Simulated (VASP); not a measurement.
Some values are withheld and marked by numbers in brackets.

### The (1 1 0) face of LiPd in VASP

The cell holds 12 atoms: 6 Li and 6 Pd. Cell: a = 2.986 Å, b = 4.223 Å, c = 25.557 Å, α = 90.0°, β = 90.0°, γ = 90.0°. It derives from LiPd. the (1 1 0) slab of LiPd, cut from the database cell; then relaxed. Vacuum lies along c.

| Quantity | Value |
| --- | --- |
| method | PBEsol; plane waves and PAW (Li, Pd) (and 1 further level or step) |
| program | VASP 6.6.1 |
| settings of one run | PAW datasets (Li, Pd), PAW release PBE 64, 7×5×1 k-mesh, ENCUT 300 eV, ISMEAR 1, SIGMA 0.1 eV |
| notes | Values taken over the cell’s volume include its vacuum. The cell in the plane was kept as given and was not relaxed here. |
| work function of the slab | [1] |
| polarisability per area of the slab or monolayer | 1.10 Å |

**Question.** What are the withheld values?

[1] work function of the slab (LiPd): 3.87 eV. The work function is 3.87 eV at the upper face and 4.26 eV at the lower, which was held as cut.

Wall times in the study that this comes from, which may hold more runs than are used here (VASP, PBEsol, LiPd, 12 atoms, k-mesh 7×5×1, cutoff 300 eV), all on 2 MPI ranks of Intel Xeon 6975P-C (Granite Rapids), shared host:

| run | runs | wall time |
| --- | --- | --- |
| relaxation of atoms | 1 | 2.2 min |
| SCF, bands and DOS | 1 | 1.8 min |
| SCF or partial density | 4 | 1.8 to 40 s each |

[Hosts, paths, dates, database ids (printed as entryN), source tags and the programs' standing remarks are cut or masked in the printed files.]

[In band tables of VASP the shares of atoms and orbitals are scaled to a sum of 1 inside the atoms' spheres.]

[Runs that stopped without an error message from VASP are left out.]
